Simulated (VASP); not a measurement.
# Be3CdSe4 (P-4m2) in VASP: notebook, part 2 of 2

VASP 6.6.1. Earlier steps stand in the parts before.

### Step 3. Single point, PBE

This run uses another cell than the first one: it holds 16 atoms, not 8.

Input file INCAR:

```
  PREC = Normal
  ENCUT = 520
  EDIFF = 1E-5
  ISMEAR = 0
  SIGMA = 0.05
  LREAL = Auto
  LASPH = T
  NELM = 80
  ALGO = Fast
  ISIF = 2
  LWAVE = F
  LCHARG = F
  GGA = PE
```

Input file KPOINTS:

```
regular mesh
0
Gamma
  3 3 3
```

Input file POSCAR:

```
Be3CdSe4
1.0
    7.6779300000      0.0000000000      0.0000000000
    0.0000000000      6.6127600000      0.0000000000
    0.0000000000      0.0000000000      6.2968800000
Be Cd Se
6 2 8
Direct
    0.5000000000      0.6827100000      0.4975210000
    0.7492590000      0.1615130000      0.4971260000
    0.2507410000      0.1615130000      0.4971260000
    0.0000000000      0.3172900000      0.9975210000
    0.2492590000      0.8384870000      0.9971260000
    0.7507410000      0.8384870000      0.9971260000
    0.0000000000      0.6622850000      0.5031560000
    0.5000000000      0.3377150000      0.0031560000
    0.5000000000      0.7125100000      0.8565940000
    0.7765440000      0.1487010000      0.8558870000
    0.2234560000      0.1487010000      0.8558870000
    0.5000000000      0.3449780000      0.4214480000
    0.0000000000      0.2874900000      0.3565940000
    0.2765440000      0.8512990000      0.3558870000
    0.7234560000      0.8512990000      0.3558870000
    0.0000000000      0.6550220000      0.9214480000
```

Potentials or basis: VASP PAW PBE potentials, release 64 (Be, Cd, Se).

The run is started by

```sh
$ cat potpaw_PBE.64/Be/POTCAR potpaw_PBE.64/Cd/POTCAR potpaw_PBE.64/Se/POTCAR > POTCAR
$ mpirun -np 1 vasp_std > vasp.out
```

OUTCAR:

```text
PREC = Normal
   ENCUT = 520
   EDIFF = 1E-5
   ISMEAR = 0
   LREAL = Auto
   LASPH = T
   NELM = 80
   ISIF = 2
   GGA = PE

 ion  position               nearest neighbor table
   1  0.500  0.683  0.498-  14 2.23  15 2.23   9 2.27  12 2.28
   2  0.749  0.162  0.497-  15 2.24  10 2.27  13 2.28  12 2.32
   3  0.251  0.162  0.497-  14 2.24  11 2.27  13 2.28  12 2.32
   4  0.000  0.317  0.998-  10 2.23  11 2.23  13 2.27  16 2.28
   5  0.249  0.838  0.997-  11 2.24  14 2.27   9 2.28  16 2.32
   6  0.751  0.838  0.997-  10 2.24  15 2.27   9 2.28  16 2.32
[... 8 lines left out ...]
  15  0.723  0.851  0.356-   1 2.23   2 2.24   6 2.27   7 2.63
  16  0.000  0.655  0.921-   4 2.28   5 2.32   6 2.32   7 2.63

  LATTYP: Found a simple orthorhombic cell.
 ALAT       =     6.2968800000
 B/A-ratio  =     1.0501645259
 C/A-ratio  =     1.2193229028

  Lattice vectors:

 A1 = (   0.0000000000,   0.0000000000,  -6.2968800000)
 A2 = (   0.0000000000,   6.6127600000,   0.0000000000)
 A3 = (   7.6779300000,   0.0000000000,   0.0000000000)

Analysis of symmetry for initial positions (statically):
=====================================================================
 Subroutine PRICEL returns:
 Original cell was already a primitive cell.

 Routine SETGRP: Setting up the symmetry group for a
 simple orthorhombic supercell.

 Subroutine GETGRP returns: Found  4 space group operations
 (whereof  2 operations were pure point group operations)
 out of a pool of  8 trial point group operations.

The static configuration has the point symmetry C_1h.
 The point group associated with its full space group is C_2v.

Analysis of symmetry for dynamics (positions and initial velocities):
=====================================================================
 Subroutine PRICEL returns:
 Original cell was already a primitive cell.

 Routine SETGRP: Setting up the symmetry group for a
 simple orthorhombic supercell.

 Subroutine GETGRP returns: Found  4 space group operations
 (whereof  2 operations were pure point group operations)
 out of a pool of  8 trial point group operations.

The dynamic configuration has the point symmetry C_1h.
[... 140 lines left out ...]
   LEPSILON=     F    determine dielectric tensor
   LRPA    =     F    only Hartree local field effects (RPA)
 non-spin polarized calculation
 RMM-DIIS sequential band-by-band and
 Gauss-broadening in eV      SIGMA  =   0.05
  energy-cutoff  :      520.00
  volume of cell :      319.71
 maximum number of plane-waves:      8626
   NGX = 29   NGY = 25   NGZ = 23

 number of electron      84.0000013 magnetization

 Free energy of the ion-electron system (eV)
  ---------------------------------------------------
  ext. energy  EPLUGINS =         0.00000000
  ---------------------------------------------------
  free energy    TOTEN  =       -63.42271904 eV

  energy without entropy =      -63.42271904  energy(sigma->0) =      -63.42271904

 E-fermi :   2.7870     XC(G=0):  -9.2501

 val. band max:        2.5286526498   @ k =   0.0000   0.0000   0.0000
 cond. band min:       5.0145691229   @ k =   0.0000   0.0000   0.0000
 fundamental gap:      2.4859164730
 Fermi energy:         2.7869504020

 k-point     1 :       0.0000    0.0000    0.0000
  band No.  band energies     occupation
      1     -10.8971      2.00000
      2     -10.0134      2.00000
      3      -9.9186      2.00000
      4      -9.8600      2.00000
      5      -9.7526      2.00000
      6      -9.5562      2.00000
[... 421 lines left out ...]
     50       7.4105      0.00000
     51       7.7161      0.00000

------------------------ aborting loop because EDIFF is reached ----------------------------------------

  FORCE on cell =-STRESS in cart. coord.  units (eV):
  Direction    XX          YY          ZZ          XY          YZ          ZX
  --------------------------------------------------------------------------------------
  -------------------------------------------------------------------------------------
  Total        0.0062298     -0.0565861      0.0077366      0.0000000      0.0000000      0.0000000
  in kB        0.0312197     -0.2835751      0.0387709      0.0000000      0.0000000      0.0000000
  external PRESSURE =      -0.0711948 kB  Pullay stress =       0.0000000 kB

 VOLUME and BASIS-vectors are now :
 -----------------------------------------------------------------------------
  energy-cutoff  :      520.00
  volume of cell :      319.71
      direct lattice vectors                 reciprocal lattice vectors
     7.677930000  0.000000000  0.000000000     0.130243438  0.000000000  0.000000000
     0.000000000  6.612760000  0.000000000     0.000000000  0.151222787  0.000000000
     0.000000000  0.000000000  6.296880000     0.000000000  0.000000000  0.158808807

 POSITION                                       TOTAL-FORCE (eV/Angst)
 -----------------------------------------------------------------------------------
      3.83896      4.51460      3.13283         0.000000      0.001552     -0.002044
      5.75276      1.06805      3.13034         0.000227      0.002750      0.001107
      1.92517      1.06805      3.13034        -0.000227      0.002750      0.001107
      0.00000      2.09816      6.28127         0.000000     -0.001552     -0.002044
      1.91379      5.54471      6.27878         0.000227     -0.002750      0.001107
      5.76414      5.54471      6.27878        -0.000227     -0.002750      0.001107
[... 8 lines left out ...]
      5.55464      5.62944      2.24098        -0.003014     -0.007046     -0.002770
      0.00000      4.33150      5.80225         0.000000     -0.001535     -0.000669
 -----------------------------------------------------------------------------------
    total drift:                                0.000000     -0.000000      0.052580

  FREE ENERGIE OF THE ION-ELECTRON SYSTEM (eV)
  ---------------------------------------------------
  free  energy   TOTEN  =       -63.4227190357 eV

  energy  without entropy=      -63.4227190357  energy(sigma->0) =      -63.42271904
```

Wall time 95 s (1 thread of Intel Xeon Platinum 8259CL at 2.50GHz (Skylake/Cascade Lake), shared host); peak memory 0.29 GiB.

What came out:

```yaml
Free_energy: -63.4227 eV
Pressure: 0.0 GPa
Largest_force: 0.008 eV/Å
Band_gap_on_the_k_mesh: 2.49 eV, direct
```

Forces in eV/Å, atoms in the order of the input:
```
Be   0.000  0.002 -0.002
Be   0.000  0.003  0.001
Be   0.000  0.003  0.001
Be   0.000 -0.002 -0.002
Be   0.000 -0.003  0.001
Be   0.000 -0.003  0.001
Cd   0.000  0.003  0.001
Cd   0.000 -0.003  0.001
Se   0.000  0.003  0.005
Se   0.003  0.007 -0.003
Se  -0.003  0.007 -0.003
Se   0.000  0.002 -0.001
Se   0.000 -0.003  0.005
Se   0.003 -0.007 -0.003
Se  -0.003 -0.007 -0.003
Se   0.000 -0.002 -0.001
```

Caveat: an odd mesh through Γ misses points on the zone boundary, where band edges often lie.

### Step 4. Single point, PBE

This run uses another cell than the first one, of the same volume but with other edges.

INCAR is that of step 3.

Input file KPOINTS:

```
regular mesh
0
Gamma
  5 5 5
```

Input file POSCAR:

```
Be3CdSe4
1.0
   -2.7307700000      2.7307700000      5.3729000000
    2.7307700000     -2.7307700000      5.3729000000
    2.7307700000      2.7307700000     -5.3729000000
Be Cd Se
3 1 4
Direct
    0.7500000000      0.2500000000      0.5000000000
    0.2500000000      0.7500000000      0.5000000000
    0.0000000000      0.0000000000      0.0000000000
    0.5000000000      0.5000000000      0.0000000000
    0.0838590000      0.0838590000      0.4417220000
    0.9161410000      0.3578620000      0.0000000000
    0.6421380000      0.6421380000      0.5582780000
    0.3578620000      0.9161410000      0.0000000000
```

Potentials or basis: VASP PAW PBE potentials, release 64 (Be, Cd, Se).

The run is started by

```sh
$ cat potpaw_PBE.64/Be/POTCAR potpaw_PBE.64/Cd/POTCAR potpaw_PBE.64/Se/POTCAR > POTCAR
$ mpirun -np 1 vasp_std > vasp.out
```

OUTCAR:

```text
PREC = Normal
   ENCUT = 520
   EDIFF = 1E-5
   ISMEAR = 0
   LREAL = Auto
   LASPH = T
   NELM = 80
   ISIF = 2
   GGA = PE

 ion  position               nearest neighbor table
   1  0.750  0.250  0.500-   5 2.29   6 2.29   8 2.29   7 2.29
   2  0.250  0.750  0.500-   5 2.29   8 2.29   6 2.29   7 2.29
   3  0.000  0.000  0.000-   7 2.25   6 2.25   8 2.25   5 2.25
   4  0.500  0.500  0.000-   7 2.61   5 2.61   8 2.61   6 2.61
   5  0.084  0.084  0.442-   3 2.25   2 2.29   1 2.29   4 2.61
   6  0.916  0.358  0.000-   3 2.25   2 2.29   1 2.29   4 2.61
   7  0.642  0.642  0.558-   3 2.25   2 2.29   1 2.29   4 2.61
   8  0.358  0.916  0.000-   3 2.25   1 2.29   2 2.29   4 2.61

  LATTYP: Found a body centered tetragonal cell.
 ALAT       =     5.4615400000
 C/A-ratio  =     1.9675402908

  Lattice vectors:

 A1 = (  -2.7307700000,   2.7307700000,   5.3729000000)
 A2 = (   2.7307700000,  -2.7307700000,   5.3729000000)
 A3 = (   2.7307700000,   2.7307700000,  -5.3729000000)

Analysis of symmetry for initial positions (statically):
=====================================================================
 Subroutine PRICEL returns:
 Original cell was already a primitive cell.

 Routine SETGRP: Setting up the symmetry group for a
 body centered tetragonal supercell.

 Subroutine GETGRP returns: Found  8 space group operations
 (whereof  8 operations were pure point group operations)
 out of a pool of 16 trial point group operations.

The static configuration has the point symmetry D_2d.

Analysis of symmetry for dynamics (positions and initial velocities):
=====================================================================
 Subroutine PRICEL returns:
 Original cell was already a primitive cell.

 Routine SETGRP: Setting up the symmetry group for a
 body centered tetragonal supercell.

 Subroutine GETGRP returns: Found  8 space group operations
 (whereof  8 operations were pure point group operations)
[... 131 lines left out ...]
   LORBIT       =      0    0 simple, 1 ext, 2 COOP (PROOUT), +10 PAW based schemes
   GGA     = PE    functional components
   LHFCALC =     F    Hartree Fock is set to
   AEXX    =    0.0000 exact exchange contribution
   IVDW    =     0    specifies the selected vdW correction
   LEPSILON=     F    determine dielectric tensor
   LRPA    =     F    only Hartree local field effects (RPA)
 non-spin polarized calculation
 RMM-DIIS sequential band-by-band and
 Gauss-broadening in eV      SIGMA  =   0.05
  energy-cutoff  :      520.00
  volume of cell :      160.27
 maximum number of plane-waves:      4332
   NGX = 25   NGY = 25   NGZ = 25

 number of electron      41.9999989 magnetization

 Free energy of the ion-electron system (eV)
  ---------------------------------------------------
  ext. energy  EPLUGINS =         0.00000000
  ---------------------------------------------------
  free energy    TOTEN  =       -31.61076609 eV

  energy without entropy =      -31.61076609  energy(sigma->0) =      -31.61076609

 E-fermi :   2.7124     XC(G=0):  -9.2451

 val. band max:        2.4722481514   @ k =   0.0000   0.0000   0.0000
 cond. band min:       5.0625483889   @ k =   0.0000   0.0000   0.0000
 fundamental gap:      2.5903002375
 Fermi energy:         2.7124283347

 k-point     1 :       0.0000    0.0000    0.0000
  band No.  band energies     occupation
      1     -10.8963      2.00000
      2      -9.5501      2.00000
      3      -9.5093      2.00000
      4      -9.5093      2.00000
      5      -5.1735      2.00000
      6      -5.1563      2.00000
[... 511 lines left out ...]
     25       5.8617      0.00000
     26       7.0659      0.00000

------------------------ aborting loop because EDIFF is reached ----------------------------------------

  FORCE on cell =-STRESS in cart. coord.  units (eV):
  Direction    XX          YY          ZZ          XY          YZ          ZX
  --------------------------------------------------------------------------------------
  -------------------------------------------------------------------------------------
  Total        0.0263890      0.0263890     -0.0186006      0.0000000     -0.0000000      0.0000000
  in kB        0.2638122      0.2638122     -0.1859508      0.0000000     -0.0000000      0.0000000
  external PRESSURE =       0.1138912 kB  Pullay stress =       0.0000000 kB

 VOLUME and BASIS-vectors are now :
 -----------------------------------------------------------------------------
  energy-cutoff  :      520.00
  volume of cell :      160.27
      direct lattice vectors                 reciprocal lattice vectors
    -2.730770000  2.730770000  5.372900000     0.000000000  0.183098540  0.093059614
     2.730770000 -2.730770000  5.372900000     0.183098540  0.000000000  0.093059614
     2.730770000  2.730770000 -5.372900000     0.183098540  0.183098540  0.000000000

 POSITION                                       TOTAL-FORCE (eV/Angst)
 -----------------------------------------------------------------------------------
     -0.00000      2.73077      2.68645         0.000000     -0.000000     -0.000000
      2.73077     -0.00000      2.68645         0.000000     -0.000000     -0.000000
      0.00000      0.00000      0.00000         0.000000     -0.000000      0.000000
      0.00000      0.00000      5.37290         0.000000     -0.000000      0.000000
      1.20624      1.20624     -1.47220         0.005572      0.005572     -0.008982
     -1.52453      1.52453      6.84509         0.005572     -0.005572      0.008982
      1.52453      1.52453      3.90071        -0.005572     -0.005572     -0.008982
      1.52453     -1.52453      6.84509        -0.005572      0.005572      0.008982
 -----------------------------------------------------------------------------------
    total drift:                               -0.000380     -0.000380      0.000413

  FREE ENERGIE OF THE ION-ELECTRON SYSTEM (eV)
  ---------------------------------------------------
  free  energy   TOTEN  =       -31.6107660867 eV

  energy  without entropy=      -31.6107660867  energy(sigma->0) =      -31.61076609
```

OSZICAR:

```text
N       E                     dE             d eps       ncg     rms          rms(c)
DAV:   1     0.230313080118E+03    0.23031E+03   -0.18463E+04   936   0.140E+03
DAV:   2    -0.151297914267E+02   -0.24544E+03   -0.23921E+03  1134   0.271E+02
DAV:   3    -0.322648236818E+02   -0.17135E+02   -0.17088E+02  1182   0.783E+01
DAV:   4    -0.324809161745E+02   -0.21609E+00   -0.21586E+00  1192   0.903E+00
DAV:   5    -0.324831858166E+02   -0.22696E-02   -0.22690E-02  1224   0.942E-01    0.810E+00
RMM:   6    -0.317264584799E+02    0.75673E+00   -0.13666E+00   970   0.546E+00    0.641E+00
RMM:   7    -0.316051983272E+02    0.12126E+00   -0.11550E+00  1076   0.390E+00    0.183E+00
RMM:   8    -0.316083626003E+02   -0.31643E-02   -0.80649E-02  1095   0.147E+00    0.721E-01
RMM:   9    -0.316105594491E+02   -0.21968E-02   -0.19223E-02  1095   0.739E-01    0.330E-01
RMM:  10    -0.316106429331E+02   -0.83484E-04   -0.36567E-03  1140   0.342E-01    0.917E-02
RMM:  11    -0.316108054197E+02   -0.16249E-03   -0.11734E-03  1079   0.180E-01    0.546E-02
RMM:  12    -0.316107693276E+02    0.36092E-04   -0.17769E-04  1054   0.682E-02    0.153E-02
RMM:  13    -0.316107660867E+02    0.32409E-05   -0.56713E-05   925   0.326E-02
   1 F= -.31610766E+02 E0= -.31610766E+02  d E =-.429794E-13
```

stdout:

```text
POSCAR found type information on POSCAR BeCdSe
 POSCAR found :  3 types and       8 ions
 scaLAPACK will be used
 -----------------------------------------------------------------------------
|                                                                             |
|                                                                             |
|     You have a (more or less) 'small supercell' and for smaller cells       |
|     it is recommended to use the reciprocal-space projection scheme!        |
|     The real-space optimization is not efficient for small cells and it     |
|     is also less accurate ...                                               |
|     Therefore, set LREAL=.FALSE. in the INCAR file.                         |
|                                                                             |
 -----------------------------------------------------------------------------

 LDA part: xc-table for (Slater+PW92), standard interpolation
 POSCAR, INCAR and KPOINTS ok, starting setup
 FFT: planning ... GRIDC
 FFT: planning ... GRID_SOFT
 FFT: planning ... GRID
 WAVECAR not read
 entering main loop
```

It took 78 s on 1 thread of Intel Xeon Platinum 8259CL at 2.50GHz (Skylake/Cascade Lake), shared host; peak memory 0.25 GiB.

What came out:

```yaml
Free_energy: -31.6108 eV
Pressure: 0.0 GPa
Largest_force: 0.012 eV/Å
Band_gap_on_the_k_mesh: 2.59 eV, direct
```

Forces in eV/Å, atoms in the order of the input:
```
Be   0.000  0.000  0.000
Be   0.000  0.000  0.000
Be   0.000  0.000  0.000
Cd   0.000  0.000  0.000
Se   0.006  0.006 -0.009
Se   0.006 -0.006  0.009
Se  -0.006 -0.006 -0.009
Se  -0.006  0.006  0.009
```

Levels at points of the mesh, in eV from the valence-band top:
| k point | band 17 | band 18 | band 19 | band 20 | band 21 | band 22 | band 23 | band 24 | band 25 | band 26 |
| --- | --- | --- | --- | --- | --- | --- | --- | --- | --- | --- |
| (0.00, 0.00, 0.00) | -2.25 | -2.25 | -0.32 | 0.00 | 0.00 | 2.59 | 2.76 | 3.61 | 5.01 | 5.02 |

Caveat: an odd mesh through Γ misses points on the zone boundary, where band edges often lie.

### Step 5. The runs side by side

| cell | k mesh | gap on the mesh (eV) | pressure (GPa) | largest force (eV/Å) |
| --- | --- | --- | --- | --- |
| P-4m2, 20.06 Å³/atom | 5 × 5 × 2 | 2.15 | 0.1 | 0.01 |
| Pmn2_1, 19.98 Å³/atom | 3 × 3 × 3 | 2.49 | 0.0 | 0.01 |
| I-42m, 20.03 Å³/atom | 5 × 5 × 5 | 2.59 | 0.0 | 0.01 |

Alike in all rows: task single point; level PBE; potentials or basis VASP PAW PBE potentials, release 64 (Be, Cd, Se); no spin polarisation; cutoff (eV) 520; smearing gaussian 0.05 eV.

Without relaxation the gap runs from 2.15 eV (PBE) to 2.59 eV (PBE); the meshes differ, which moves gaps too.

Caveats: an odd mesh through Γ misses points on the zone boundary, where band edges often lie.

Total energies depend on the potentials used, so only differences within one code and one set of settings carry meaning.

Refining the calculation:

There is a warning in the output of some of the VASP runs behind these results:

```
You have a (more or less) 'small supercell' and for smaller cells
it is recommended to use the reciprocal-space projection scheme!
The real-space optimization is not efficient for small cells and it
is also less accurate ...
Therefore, set LREAL=.FALSE. in the INCAR file.
```

LREAL evaluates the projectors on a real-space grid. That approximation is meant to save time in large cells, and LREAL = .FALSE. avoids its error.

The runs in the next table were repeated with the change shown and all else as before. The warning no longer appears. No other runs are compared here.

| run | change | quantity | first run | second run |
| --- | --- | --- | --- | --- |
| Be3CdSe4, PBE, 5×5×2 mesh; its input isn't in this part, but step 5 uses its results | LREAL Auto → .FALSE. | largest force on an atom, counting any that are held fixed (eV/Å) | 0.015 | 0.005 |
| step 4: Be3CdSe4, PBE, 5×5×5 mesh | LREAL Auto → .FALSE. | largest force on an atom, counting any that are held fixed (eV/Å) | 0.012 | 0.004 |

The changes in the table are small in absolute terms, which could only be known by checking.

All runs used VASP 6.6.1, the later ones in a build with local bug fixes. The second runs took 14 s to 35 s each on one core of an Intel Xeon, on a shared host.
